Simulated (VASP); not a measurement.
Input of a VASP 6.6.1 run:

Contents of INCAR:

```
SYSTEM = Gd3PbC
PREC = Accurate ; ENCUT = 520
EDIFF = 1E-7 ; ISMEAR = -1
SIGMA = 0.1 ; LREAL = .FALSE.
LASPH = .TRUE. ; NELM = 150
ALGO = Normal ; ISIF = 2
LWAVE = .FALSE. ; LCHARG = .FALSE.
ISPIN = 2 ; MAGMOM = 9.1 9.1 9.1 0 0
LORBIT = 11 ; LMAXMIX = 6
GGA = PS ; NBANDS = 48
```

KPOINTS

```
regular mesh
0
G
  5 5 5
  0 0 0
```

POSCAR

```
Gd3PbC
1.0
    5.7887330000      0.0000000000      0.0000000000
    0.0000000000      5.7887330000      0.0000000000
    0.0000000000      0.0000000000      5.7887330000
Gd Pb C
3 1 1
Direct
    0.0000000000      0.5000000000      0.5000000000
    0.5000000000      0.5000000000      0.0000000000
    0.5000000000      0.0000000000      0.5000000000
    0.5000000000      0.5000000000      0.5000000000
    0.0000000000      0.0000000000      0.0000000000
```

Potentials or basis: VASP PAW PBE potentials, release 64 (Gd, Pb_d, C).

Run with:

```bash
$ cat potpaw_PBE.64/Gd/POTCAR potpaw_PBE.64/Pb_d/POTCAR potpaw_PBE.64/C/POTCAR > POTCAR
$ mpirun -np 1 vasp_std > vasp.out
```

(1) Predict the site moments.

(2) What does it give for the net moment?

(3) Predict the pressure.

Results:

(1) Gd +6.76; Pb -0.05; C -0.45 μB.

(2) 20.92 μB per cell.

(3) -1.0 GPa.

Caveat: the highest band isn't always empty, so the run may have too few bands; the PAW data sets were made with another functional, which shifts forces and pressure a little.

The PBEsol single point behind this (5 atoms in its input) took 30 min of wall time on one MPI rank of Intel Xeon Platinum 8259CL (Skylake/Cascade Lake). The host was shared, so the time is rough.

A second look at the settings:

There is a warning in the output of the VASP run above:

```
Your highest band is occupied at some k-points! Unless you are
performing a calculation for an insulator or semiconductor, without
unoccupied bands, you have included TOO FEW BANDS!! Please increase
the parameter NBANDS in file INCAR to ensure that the highest band
is unoccupied at all k-points. It is always recommended to include
a few unoccupied bands to accelerate the convergence of
molecular-dynamics runs (even for insulators or semiconductors),
since the presence of unoccupied bands improves wavefunction
prediction and helps to suppress 'band-crossings'.
```

With 48 bands the highest one wasn't always empty. A run without an empty band can't tell whether further states should be occupied, and if they should, its results are off.

So the calculation was run again with this line in the INCAR, all else as before:

```
NBANDS = 68
```

The warning no longer appears.

|  | first run | second run |
| --- | --- | --- |
| energy per atom, σ → 0 (eV) | -8.3604 | -8.3633 |
| pressure (GPa) | -0.96 | -0.98 |
| size of the cell's net moment (μB) | 20.92 | 20.99 |

With the change the energy per atom falls by 0.0029 eV and the net moment rises by 0.07 μB. As far as this setting goes, the second run's values are the better ones. The other settings and the input cell are as before, and weren't tested.

Both runs used VASP 6.6.1, the later one in a build with local bug fixes that don't change this comparison. The second took 17 min on one core of an Intel Xeon 6975P-C, on a shared host.
